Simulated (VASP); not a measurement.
Ir:

```
Ir
1.0
     2.79895    0.00000    0.00000
    -1.39948    2.42396    0.00000
     0.00000    0.00000    9.02718
Ir
4
Direct
  0.00000 0.00000 0.00000
  0.00000 0.00000 0.50000
  0.33333 0.66667 0.75000
  0.66667 0.33333 0.25000
```

| Item | Value |
| --- | --- |
| Program | VASP 6.6.1 |
| Task | relaxation of cell and atoms |
| Functional | r2SCAN |
| Potentials or basis | VASP PAW PBE potentials, release 64 (Ir) |
| Cutoff | 600 eV |
| k mesh | 9 × 9 × 2 |
| Occupations | gaussian, width 0.1 eV |
| Spin | no spin polarisation |

At the start: pressure -21.0 GPa; volume 15.31 Å³/atom.

**Question.** Where does the relaxation end?

**Answer.** Over 7 steps the energy falls by 69.6 meV/atom and the volume is 14.33 Å³/atom (-6.4 %); space group P6_3/mmc (No. 194, to 0.05 Å).

The path:
```
step  energy change (eV)  largest force (eV/Å)  pressure (GPa)  volume (Å³)
   1              0.0000                0.0000          -21.02        61.25
   2              4.6461                0.0000          163.81        45.11
   3             -0.2746                0.0000           -2.50        57.70
   4             -0.2774                0.0000           -0.82        57.43
   5             -0.2778                0.0000            0.03        57.30
   6             -0.2779                0.0000            0.01        57.30
   7             -0.2784                0.0000            0.01        57.30
```

Final structure:
```cif
data_structure
_symmetry_space_group_name_H-M 'P 1'
_symmetry_Int_Tables_number 1
_cell_length_a 2.7335
_cell_length_b 2.7335
_cell_length_c 8.8549
_cell_angle_alpha 90.000
_cell_angle_beta 90.000
_cell_angle_gamma 120.000
_cell_volume 57.30
loop_
_atom_site_label
_atom_site_type_symbol
_atom_site_fract_x
_atom_site_fract_y
_atom_site_fract_z
_atom_site_occupancy
Ir1 Ir 0.00000 0.00000 0.00000 1
Ir2 Ir 0.00000 0.00000 0.50000 1
Ir3 Ir 0.33333 0.66667 0.75000 1
Ir4 Ir 0.66667 0.33333 0.25000 1
```

Caveat: the PAW data sets were made with another functional, which shifts forces and pressure a little.

Time and hardware: the r2SCAN cell relaxation behind this (4 atoms in its input) took 12 min on one MPI rank of Intel Xeon Platinum 8259CL (Skylake/Cascade Lake). The command was `mpirun -np 1 vasp_std > vasp.out`. The host was shared with other jobs, which can slow a run.

A second look at the settings:

The output of the VASP run above holds a warning:

```
Your highest band is occupied at some k-points! Unless you are
performing a calculation for an insulator or semiconductor, without
unoccupied bands, you have included TOO FEW BANDS!! Please increase
the parameter NBANDS in file INCAR to ensure that the highest band
is unoccupied at all k-points. It is always recommended to include
a few unoccupied bands to accelerate the convergence of
molecular-dynamics runs (even for insulators or semiconductors),
since the presence of unoccupied bands improves wavefunction
prediction and helps to suppress 'band-crossings'.
```

With 22 bands the highest one wasn't always empty. A run without an empty band can't tell whether further states should be occupied, and if they should, its results are off.

So the calculation was run again with this line in the INCAR, all else as before:

```
NBANDS = 31
```

The warning no longer appears.

|  | first run | second run |
| --- | --- | --- |
| relaxed volume per atom (Å³) | 14.33 | 14.33 |
| relaxed length of the first cell vector (Å) | 2.734 | 2.734 |
| relaxed length of the third cell vector (Å) | 8.855 | 8.855 |

Here the values hardly move, which could only be known by checking.

Both runs used VASP 6.6.1, the later one in a build with local bug fixes. The second took 9.5 min on one core of an Intel Xeon 6975P-C, on a shared host.
